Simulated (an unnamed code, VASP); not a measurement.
# Cross-check of Sr2NbGaO6 between VASP and the unnamed code

Aim: how closely do two programs agree when they are given the same cell, functional and k mesh? The cell is taken from a series of runs on this material, whose earlier steps may have relaxed, scaled, displaced or heated it; both programs get it as it stands.

Calculated with the unnamed code; plane waves, with VASP 6.6.1 beside it; G0W0 gap at PBEsol.

### Step 1. The starting structure

It takes space group Fm-3m (No. 225, cubic). The conventional cell has a = 8.000 Å, b = 8.000 Å, c = 8.000 Å, α = 90.00°, β = 90.00°, γ = 90.00°. Nearest to Sr lie 12 O at 2.83 Å. Nearest to Nb lie 6 O at 2.01 Å. Ga has 6 O at 1.99 Å nearest. Nearest to O lie 1 Ga at 1.99 Å and 1 Nb at 2.01 Å and 4 Sr at 2.83 Å. Farther neighbours and most contacts between anions are not listed.

### Step 2. The unnamed code: G0W0 gap, PBEsol

The unnamed code runs on its default PAW (the set named soft_2) files.

Quasiparticle shifts depend on high empty states and on the cores, so they are the hardest test of two PAW sets.

File input.yaml:

```yaml
crystal:
  lattice:
    - [0.0, 4.000204, 4.000204]
    - [4.000204, 0.0, 4.000204]
    - [4.000204, 4.000204, 0.0]
  atoms:
    - { symbol: Sr, position: [0.25, 0.25, 0.25] }
    - { symbol: Sr, position: [0.75, 0.75, 0.75] }
    - { symbol: Nb, position: [0.0, 0.0, 0.0] }
    - { symbol: Ga, position: [0.5, 0.5, 0.5] }
    - { symbol: O, position: [0.749216, 0.250784, 0.250784] }
    - { symbol: O, position: [0.250784, 0.749216, 0.749216] }
    - { symbol: O, position: [0.250784, 0.250784, 0.749216] }
    - { symbol: O, position: [0.749216, 0.749216, 0.250784] }
    - { symbol: O, position: [0.250784, 0.749216, 0.250784] }
    - { symbol: O, position: [0.749216, 0.250784, 0.749216] }
kpoints:
  mp_grid: { grid: [2, 2, 2] }
hamiltonian:
  xc: pbesol
scf:
  occupations: { method: fixed }
gw:
  n_empty_bands: 84
  ecut_chi: 114.29
  qp_bands: [v2, c2]
  qp_kpoints: [[0.0, 0.0, 0.0]]
  screening: { model: contour_deformation }
```

Run with:

```
$ dft run input.yaml --threads 4 --pin off --max-ram 5529MiB --backend cpu --events-out ev --progress --plain --runs-dir out
```

Numbers of over 12 decimals in the logs are rounded to 6 here.

Output:

```text
Engine: dft, x86_64-unknown-linux-gnu
Pseudopotentials: kind: paw
Pseudopotential: Sr, paw, valence charge 10, recommended cutoff 420 eV (normal), Sr.paw
Pseudopotential: Nb, paw, valence charge 13, recommended cutoff 420 eV (normal), Nb.paw
Pseudopotential: Ga, paw, valence charge 13, recommended cutoff 420 eV (normal), Ga.paw
[... 5 lines left out ...]
Basis set: ecut = 420 eV, 2445 PW (Γ)
Bands: 51, of which v1, the nominal top of the filled ones, is band 41 counted from 1 (40 counted from 0)
Symmetry: 48 space group operations
Space group: Fm-3m (ITA 225), of the structure as read, at distance tolerance 5.0e-5 Å
k-points: 3 of 8
Non-local potential: Sr, projectors of the file, l = 0: 3, l = 1: 2, l = 2: 2
Non-local potential: Nb, projectors of the file, l = 0: 3, l = 1: 2, l = 2: 2, l = 3: 1
Non-local potential: Ga, projectors of the file, l = 0: 2, l = 1: 2, l = 2: 3, l = 3: 1
Non-local potential: O, projectors of the file, l = 0: 2, l = 1: 2, l = 2: 1
PAW form: soft (Blöchl's): semilocal exchange-correlation on the pseudo side does not see the compensation charge
PAW frozen core: Sr, regenerated for the run's functional, and the local potential with it (the file was generated under x = pbe(κ = 0.804, μ = 0.219515), c = pbe(β = 0.066725))
PAW frozen core: Nb, regenerated for the run's functional, and the local potential with it (the file was generated under x = pbe(κ = 0.804, μ = 0.219515), c = pbe(β = 0.066725))
PAW frozen core: Ga, regenerated for the run's functional, and the local potential with it (the file was generated under x = pbe(κ = 0.804, μ = 0.219515), c = pbe(β = 0.066725))
PAW frozen core: O, regenerated for the run's functional, and the local potential with it (the file was generated under x = pbe(κ = 0.804, μ = 0.219515), c = pbe(β = 0.066725))
PAW one-centre angular grid: Sr, 110 points (default); XC on 64 Gauss nodes
PAW one-centre angular grid: Nb, 590 points (default); XC on 64 Gauss nodes
PAW one-centre angular grid: Ga, 590 points (default); XC on 64 Gauss nodes
PAW one-centre angular grid: O, 110 points (default); XC on 64 Gauss nodes
Initial density: superposition of atomic densities (neutral atoms: chi_scale 0, normalization atom), corrected by the library's trained network
Initial wavefunctions: pseudopotential atomic-orbital guess
Functional: x = pbesol(κ = 0.804, μ = 0.123457), c = pbesol(β = 0.046)
SCF iter   1: F=—  HF=-18600.252327 eV  |F-HF|=—  |Δ(HF+E_count)|=         —  Δρ=1.31e-2  dr2=1.76e-1  ethr=1.77e-3  ⟨swp⟩=5.0  Hψ=592  notcnv=0  defer=18
preconditioner: auto → Resta (q_TF=auto, 2.533 Å⁻¹)  ε∞=4.7  [insulator: Δε(μ)=2.946 eV  Ē_g=14.335 eV  n_scr=26 (ndim 8)  ℏωp=27.5 eV  f_vac=0.001  ε∞_Penn≈4.7]
SCF iter   2: F=—  HF=-18600.212334 eV  |F-HF|=—  |Δ(HF+E_count)|=   4.00e-2  Δρ=3.07e-3  dr2=1.44e-2  ethr=2.15e-4  ⟨swp⟩=2.3  Hψ=283  notcnv=0  defer=22
SCF iter   3: F=—  HF=-18600.209914 eV  |F-HF|=—  |Δ(HF+E_count)|=   2.42e-3  Δρ=1.07e-3  dr2=1.34e-3  ethr=1.76e-5  ⟨swp⟩=2.7  Hψ=210  notcnv=0  defer=22
SCF iter   4: F=—  HF=-18600.209812 eV  |F-HF|=—  |Δ(HF+E_count)|=   1.02e-4  Δρ=3.18e-4  dr2=8.17e-5  ethr=1.64e-6  ⟨swp⟩=2.3  Hψ=268  notcnv=0  defer=18
SCF iter   5: F=—  HF=-18600.209838 eV  |F-HF|=—  |Δ(HF+E_count)|=   2.63e-5  Δρ=1.10e-4  dr2=1.22e-5  ethr=9.97e-8  ⟨swp⟩=2.3  Hψ=240  notcnv=0  defer=17
SCF iter   6: F=—  HF=-18600.209828 eV  |F-HF|=—  |Δ(HF+E_count)|=   9.99e-6  Δρ=3.01e-5  dr2=1.03e-6  ethr=1.49e-8  ⟨swp⟩=2.0  Hψ=231  notcnv=0  defer=17
SCF iter   7: F=—  HF=-18600.209829 eV  |F-HF|=—  |Δ(HF+E_count)|=   8.20e-7  Δρ=1.34e-5  dr2=2.61e-7  ethr=1.22e-10  ⟨swp⟩=14.7  Hψ=774  notcnv=0
SCF iter   8: F=-18600.209829 eV  HF=-18600.209829 eV  |F-HF|=2.26e-9  |Δ(HF+E_count)|=   2.80e-8  Δρ=2.55e-6  dr2=7.55e-9  ethr=1.22e-10  ⟨swp⟩=3.0  Hψ=320  notcnv=0
SCF 1 converged in 8 iterations: F = -18600.209829 eV  dr2 = 7.55e-9
  greatest PAW one-centre occupation: 0.998 electrons in one spin orbital (limit 2), on the Nb atom at site 2 (counted from 0), in its partial waves of l = 0
NSCF: frozen V_eff on 3 k-points
G₀W₀ screening: q 1/3
[... further progress lines ...]
NSCF: frozen V_eff on 1 k-points
NSCF: frozen V_eff on 1 k-points
SCF converged after 8 iterations
Free energy (F): -18600.209829 eV
Harris-Foulkes:  -18600.209829 eV  (|F-HF|=2.26e-9)
Internal energy: -18600.209829 eV  (E = F + TS)
E sigma→0 (E₀):  -18600.209829 eV
Fermi energy:    9.301397 eV
--- Per-component energies (eV) ---
  E_band       = -253.030784
  E_kinetic    = 2046.905527
  E_local      = -5886.926435  (includes V_loc(G=0)·N_el)
  E_nonlocal   = 1246.255754
  E_hartree    = 2164.692115
  E_xc         = -1023.505705
  E_vxc        = -1155.253993  (∫ρ·V_xc dr)
  E_paw        = -11178.805365  (= ΣΔE_a)
  E_vpaw       = -833.410346  (= ΣTr[D̂ρ^β])
  E_aug_tail   = 0.014496  (compensation charges beyond the density's cutoff)
  E_ewald      = -5970.372325
  E_core_change = 1.532109  (= ΣΔE_core)
  E_smearing   = -0.000000  (= −TS)
  E_closure    = -0.000000  (closes the sum)
  Σ components = -18600.209829   (vs F -18600.209829, Δ=0.00e0)
--- Band table (eV) ---
  k-point 0: bands = [... 37 lower, 8.6633, 9.3014, 9.3014, 9.3014, 12.3973, 12.3973, 12.3973, 14.1339, ... 6 higher]
  k-point 1: bands = [... 37 lower, 8.6672, 8.7542, 8.8042, 8.8042, 12.6962, 12.8175, 12.8175, 16.1085, ... 6 higher]
  k-point 2: bands = [... 37 lower, 7.7870, 8.3333, 8.3333, 9.2219, 12.4580, 13.4004, 13.4004, 13.5801, ... 6 higher]
--- G₀W₀: contour deformation, 6 samples at zero and on the imaginary axis and 0 off it, 8 q-points, 84 empty bands' worth ---
  eigenvalues of the whole cell's RPA ε∞ on this k-mesh (on a slab, of 1 + 4πα/V) = 5.5502, 5.5502, 5.5502; static W/v taken at q = 0 is 0.180173
  bands read: the sum over 125 bands ends inside a degenerate multiplet in 2 slots, whose members it reads at an even weight; the widest, k=0: bands 124 to 126 (counted from 1) at 2/3 each
    ik  band        ε_KS         Σx   Σc(E_QP)       V_xc       Z   E_QP_lin       E_QP  E_QP is
     0    40      9.3014   -26.0864     5.3066   -20.7381  0.7370     9.2597     9.2597  root
     0    41      9.3014   -26.0864     5.3066   -20.7381  0.7370     9.2597     9.2597  root
     0    42     12.3973   -13.1926    -4.2852   -19.1998  0.7776    14.1656    14.1193  root
     0    43     12.3973   -13.1926    -4.2852   -19.1998  0.7776    14.1656    14.1193  root
```

Elapsed: 2.3 s, on 4 threads of Intel Xeon 6975P-C (Granite Rapids), shared host; peak memory 0.5 GiB.

### Step 3. VASP: G0W0 gap, PBEsol

The same cell, functional and mesh now go to VASP, with its own data sets.

Lines of VASP's logs that name or quote its potential files are left out.

The run reads the wave functions of an earlier VASP run, which isn't shown here.

File INCAR:

```
SYSTEM = Sr2NbGaO6
PREC = Accurate
ENCUT = 440
ISMEAR = 0
SIGMA = 0.01
LREAL = .FALSE.
GGA = PS
NBANDS = 125
LASPH = .TRUE.
ALGO = EVGW0
NELMGW = 1
ENCUTGW = 114.29
NOMEGA = 64
PRECFOCK = Fast
NBANDSGW = 49
LWAVE = .FALSE.
LCHARG = .FALSE.
```

File POSCAR:

```
Sr2NbGaO6
1.0
    0.0000000000      4.0002040000      4.0002040000
    4.0002040000      0.0000000000      4.0002040000
    4.0002040000      4.0002040000      0.0000000000
Sr Nb Ga O
2 1 1 6
Direct
    0.2500000000      0.2500000000      0.2500000000
    0.7500000000      0.7500000000      0.7500000000
    0.0000000000      0.0000000000      0.0000000000
    0.5000000000      0.5000000000      0.5000000000
    0.7492160000      0.2507840000      0.2507840000
    0.2507840000      0.7492160000      0.7492160000
    0.2507840000      0.2507840000      0.7492160000
    0.7492160000      0.7492160000      0.2507840000
    0.2507840000      0.7492160000      0.2507840000
    0.7492160000      0.2507840000      0.7492160000
```

File KPOINTS:

```
Automatic mesh
0
Gamma
2 2 2
0 0 0
```

PAW data sets: Sr_sv_GW, Nb_sv_GW, Ga_d_GW and O_GW (PBE family, release 64).

Run with:

```
$ export OMP_NUM_THREADS=3
$ mpirun -np 1 vasp_std
```

Output:

```text
[banner, memory and clock lines left out]
running    1 mpi-ranks, on    1 nodes
 distrk:  each k-point on    1 cores,    1 groups
 distr:  one band on    1 cores,    1 groups
 Offloading initialized ...    1 GPUs detected
 POSCAR found type information on POSCAR SrNbGaO
 POSCAR found :  4 types and      10 ions
|                                                                             |
|               ----> ADVICE to this user running VASP <----                  |
|                                                                             |
|     You enforced a specific xc type in the INCAR file but a different       |
|     [... a line on the potential file left out ...]
|     I HOPE YOU KNOW WHAT YOU ARE DOING!                                     |
|                                                                             |

|                                                                             |
|           W    W    AA    RRRRR   N    N  II  N    N   GGGG   !!!           |
|           W    W   A  A   R    R  NN   N  II  NN   N  G    G  !!!           |
|           W    W  A    A  R    R  N N  N  II  N N  N  G       !!!           |
|           W WW W  AAAAAA  RRRRR   N  N N  II  N  N N  G  GGG   !            |
|           WW  WW  A    A  R   R   N   NN  II  N   NN  G    G                |
|           W    W  A    A  R    R  N    N  II  N    N   GGGG   !!!           |
|                                                                             |
|     The default for ENCUTGWSOFT is different in this version of VASP.       |
|     please manually set ENCUTGWSOFT =114.29 in the INCAR file.              |
|                                                                             |

 LDA part: xc-table for (Slater+PW92), standard interpolation
 found WAVECAR, reading the header
 POSCAR, INCAR and KPOINTS ok, starting setup
 FFT: planning ... GRIDC
 FFT: planning ... GRID_SOFT
 FFT: planning ... GRID
 reading WAVECAR
 the WAVECAR file was read successfully
 initial charge from wavefunction

 The Fermi energy was updated, please check that it is located mid-gap
 values below the HOMO (VB) or above the LUMO (CB) will cause erroneous energies
 E-fermi :   5.9636

 calculate exact exchange contribution
 the WAVEDER file was read successfully
energies w=
    0.000    0.000    1.285    0.000    2.568    0.000    3.845    0.000
    5.114    0.000    6.372    0.000    7.618    0.000    8.849    0.000
   10.066    0.000   11.267    0.000   12.451    0.000   13.619    0.000
[... 10 lines left out ...]
   85.044    0.000   90.935    0.000   97.794    0.000  105.887    0.000
  115.584    0.000  127.415    0.000  142.169    0.000  161.070    0.000
  186.130    0.000  220.898    0.000  272.285    0.000  355.770    0.000
 responsefunction array rank=     344
 LDA part: xc-table for (Slater+PW92), standard interpolation

 allocating  64 responsefunctions rank=   344
 shmem allocating  64 responsefunctions rank=   344
 response function shared by NCSHMEM nodes    1
 Doing            64  frequencies on each core in blocks of            64
NQ=   1    0.0000    0.0000    0.0000,
|.........|.........|.........|.........|.........|.........|.........|.........
 performed         91000 updates of chi_q(r,r)
[... 6 lines left out ...]
|.........|.........|.........|.........|.........|.........|.........|.........
 performed        384000 updates of chi_q(r,r)
 total number of BLAS operations        361.19 Gflops
 resolving degeneracies of screened two electron integrals

 calculate QP shifts <psi_nk| G(iteration)W_0 |psi_nk>: iteration 1
 entering main loop
```

From OUTCAR (step 3):

```text
ion  position               nearest neighbor table
   1  0.250  0.250  0.250-
   2  0.750  0.750  0.750-
   3  0.000  0.000  0.000-   5 2.01   6 2.01   7 2.01   8 2.01   9 2.01  10 2.01
   4  0.500  0.500  0.500-   5 1.99   6 1.99   7 1.99   8 1.99   9 1.99  10 1.99
   5  0.749  0.251  0.251-   4 1.99   3 2.01
   6  0.251  0.749  0.749-   4 1.99   3 2.01
   7  0.251  0.251  0.749-   4 1.99   3 2.01
   8  0.749  0.749  0.251-   4 1.99   3 2.01
   9  0.251  0.749  0.251-   4 1.99   3 2.01
  10  0.749  0.251  0.749-   4 1.99   3 2.01

  LATTYP: Found a face centered cubic cell.
 ALAT       =     8.0004080000

 Subroutine GETGRP returns: Found 48 space group operations
 (whereof 48 operations were pure point group operations)

The static configuration has the point symmetry O_h .

 Found      3 irreducible k-points:

   k-points           NKPTS =      3   k-points in BZ     NKDIM =      8   number of bands    NBANDS=    125

   dimension x,y,z NGX =    40 NGY =   40 NGZ =   40
   dimension x,y,z NGXF=    80 NGYF=   80 NGZF=   80

   ENCUT  =  440.0 eV  32.34 Ry    5.69 a.u.   9.68  9.68  9.68*2*pi/ulx,y,z

   NELECT =      82.0000    total number of electrons

  energy-cutoff  :      440.00
  volume of cell :      128.02
      direct lattice vectors                 reciprocal lattice vectors
     0.000000000  4.000204000  4.000204000    -0.124993625  0.124993625  0.124993625
     4.000204000  0.000000000  4.000204000     0.124993625 -0.124993625  0.124993625
     4.000204000  4.000204000  0.000000000     0.124993625  0.124993625 -0.124993625

 k-points in reciprocal lattice and weights: Automatic mesh
   0.00000000  0.00000000  0.00000000       0.125
   0.50000000  0.00000000  0.00000000       0.500
   0.50000000  0.50000000  0.00000000       0.375

 E-fermi :   5.9636

 QP shifts <psi_nk| G(iteration)W_0 |psi_nk>: iteration 1
 for sc-GW calculations column KS-energies equals QP-energies in previous step
 and V_xc(KS)=  KS-energies - (<T + V_ion + V_H > + <T+V_H+V_ion>^1  + <V_x>^1)
 k-point   1 :       0.0000    0.0000    0.0000
  band No.  KS-energies  QP-energies   sigma(KS)   V_xc(KS)     V^pw_x(r,r')   Z            occupation Imag(sigma)
    ...
     38       3.7766       3.6611     -19.6482     -19.4920     -24.7560       0.7392       2.0000       0.2732
     39       4.4178       4.3239     -19.7887     -19.6612     -25.0068       0.7369       2.0000       0.2682
     40       4.4178       4.3239     -19.7887     -19.6612     -25.0068       0.7369       2.0000       0.2682
     41       4.4178       4.3239     -19.7887     -19.6612     -25.0068       0.7369       2.0000       0.2682
     42       7.5094       9.2785     -14.2313     -16.5332     -10.5180       0.7685       0.0000      -0.2014
     43       7.5094       9.2785     -14.2313     -16.5332     -10.5180       0.7685       0.0000      -0.2014
     44       7.5094       9.2785     -14.2313     -16.5332     -10.5180       0.7685       0.0000      -0.2014
     45       9.2580      10.7028     -11.4156     -13.2195      -7.8062       0.8010       0.0000      -0.1751
    ...

 k-point   2 :       0.5000    0.0000    0.0000
  band No.  KS-energies  QP-energies   sigma(KS)   V_xc(KS)     V^pw_x(r,r')   Z            occupation Imag(sigma)
    ...
     38       3.7838       3.6212     -19.1949     -18.9724     -24.4143       0.7307       2.0000       0.2926
     39       3.8725       3.7027     -19.2862     -19.0545     -24.5456       0.7331       2.0000       0.2841
     40       3.9176       3.7740     -20.1573     -19.9649     -25.2078       0.7462       2.0000       0.2596
     41       3.9176       3.7740     -20.1573     -19.9649     -25.2078       0.7462       2.0000       0.2596
     42       7.8094       9.6296     -14.6700     -17.0582     -10.8719       0.7622       0.0000      -0.2139
     43       7.9309       9.7398     -14.6840     -17.0703     -10.9591       0.7581       0.0000      -0.2135
     44       7.9309       9.7398     -14.6840     -17.0703     -10.9591       0.7581       0.0000      -0.2135
     45      11.2342      13.0612     -12.9229     -15.2583      -9.3438       0.7823       0.0000      -0.2141
    ...

 k-point   3 :       0.5000    0.5000    0.0000
  band No.  KS-energies  QP-energies   sigma(KS)   V_xc(KS)     V^pw_x(r,r')   Z            occupation Imag(sigma)
    ...
     38       2.9056       2.5986     -18.3862     -17.9659     -23.6379       0.7301       2.0000       0.3197
     39       3.4461       3.2966     -19.2375     -19.0340     -24.3413       0.7346       2.0000       0.2865
     40       3.4461       3.2966     -19.2375     -19.0340     -24.3413       0.7346       2.0000       0.2865
     41       4.3396       4.2412     -19.6149     -19.4815     -24.7841       0.7373       2.0000       0.2685
     42       7.5703       9.3811     -14.2092     -16.5752     -10.2276       0.7653       0.0000      -0.2156
     43       8.5147      10.4118     -16.0416     -18.5824     -12.4271       0.7467       0.0000      -0.2345
     44       8.5147      10.4118     -16.0416     -18.5824     -12.4271       0.7467       0.0000      -0.2345
     45       8.6939      10.7508     -14.0845     -16.6910     -10.5807       0.7892       0.0000      -0.1751
    ...
```

### Step 4. Differences

Known differences besides the potentials themselves: fixed occupations in the unnamed code, narrow Gaussian smearing in VASP; the cutoff is 420 eV in the unnamed code and 440 eV in VASP; the unnamed code makes its cores anew for this functional, VASP keeps those of its PBE data sets; the unnamed code integrates over frequency by contour deformation, VASP on a grid of NOMEGA points; the unnamed code's G0W0 levels solve the quasiparticle equation, VASP's are linearised. Total energies have different zeros and are not compared.

The two programs side by side:

```csv
quantity,unnamed code,VASP,difference
G0W0 gap on the mesh (eV),4.86,4.95,-0.09
Kohn-Sham gap under it (eV),3.10,3.09,0.00
```

### Step 5. Results

| Quantity | Value |
| --- | --- |
| difference in G0W0 gap on the mesh (G0W0 gap, PBEsol) | -0.095 eV |

**Reading.** The difference in G0W0 gap on the mesh is -0.095 eV (G0W0 gap, PBEsol). How closely two codes agree says nothing of how well the functional describes the real material.

### A fault in the set-up: too few frequencies

One setting of VASP's run of step 3 needs a second look, although the log doesn't warn of it: the frequency grid. The input set NOMEGA = 64 and nothing else about the grid, which reaches 356 eV with a spacing of 1.22 eV near 10 eV. A coarse grid also brings a wide broadening, because the default CSHIFT goes as OMEGAMAX/NOMEGA, and that shifts the quasiparticle levels.

The cure is more frequencies, with the end of the grid's dense part (OMEGAMAX) set by hand. CSHIFT is fixed as well, or the broadening would change with every grid. After a fresh ground state and empty bands, the GW step runs with these changes:

```diff
-NOMEGA = 64
+NOMEGA = 384
+MAXMEM = 1400
+OMEGAMAX = 30
+CSHIFT = 0.2
```

MAXMEM only caps each rank's memory. Started by `mpirun -np 5 vasp_std`, it gives these band edges in OUTCAR:

```text
 k-point   1 :       0.0000    0.0000    0.0000
  band No.  KS-energies  QP-energies   sigma(KS)   V_xc(KS)     V^pw_x(r,r')   Z            occupation Imag(sigma)
    ...
     41       4.4179       4.3609     -19.7385     -19.6608     -25.0067       0.7340       2.0000       0.0577
     42       7.5093       9.2593     -14.2664     -16.5338     -10.5182       0.7718       0.0000      -0.0418
```

One finer run alone wouldn't show convergence, so it is part of a series:

| run | NOMEGA | OMEGAMAX (eV) | CSHIFT (eV) | spacing near 10 eV (eV) | gap (eV) |
| --- | --- | --- | --- | --- | --- |
| first run | 64 | default | default | 1.22 | 4.955 |
| the same again | 64 | default | default | 1.22 | 4.955 |
| test | 192 | 30 | 0.4 | 0.31 | 4.904 |
| test | 192 | 30 | 0.2 | 0.31 | 4.888 |
| rerun | 384 | 30 | 0.2 | 0.15 | 4.898 |

Doubling the grid from 192 to 384 points moves the gap by 10 meV. Halving the broadening from 0.4 to 0.2 eV moves it by 16 meV. That leaves about 0.03 eV of doubt from the frequency integration. The first run was on 1 × NVIDIA H100 80GB HBM3 (shared with other runs) with 1 MPI rank × 3 threads of AMD EPYC 7R13 (Zen 3), shared host. The new runs used another build of VASP 6.6.1, on 5 MPI ranks of AMD EPYC (Zen 5) in a virtual machine, shared host.

The quasiparticle gap on this mesh is 4.90 eV, not 4.95 eV: the first grid put it 0.06 eV (1 %) too high. The GW correction to the starting gap is +1.81 eV in place of +1.86 eV. Any other number that rests on VASP's first quasiparticle levels is still that of the coarse grid. Convergence in the bands, the response cutoff and the k mesh is a separate matter, which this test doesn't settle.

Beside the unnamed code, whose run is unchanged:

| quantity (eV) | unnamed code | VASP, first | VASP, rerun | difference, first | difference, rerun |
| --- | --- | --- | --- | --- | --- |
| G0W0 gap | 4.86 | 4.95 | 4.90 | -0.09 | -0.04 |

The two programs' G0W0 gaps were 0.09 eV apart, and now are 0.04 eV apart. Most of the first difference came from VASP's frequency grid.

[Lines on the potential files, build, host, timing and source positions are cut from VASP's logs without a mark.]

[Logs are printed without paths, hosts, clocks, repeated set-up lines and the standing remarks that a program may print on its own settings, such as how far it seeks lower states.]

[Hosts, paths, dates, database ids (printed as entryN), source tags and the programs' standing remarks are cut or masked in the printed files.]
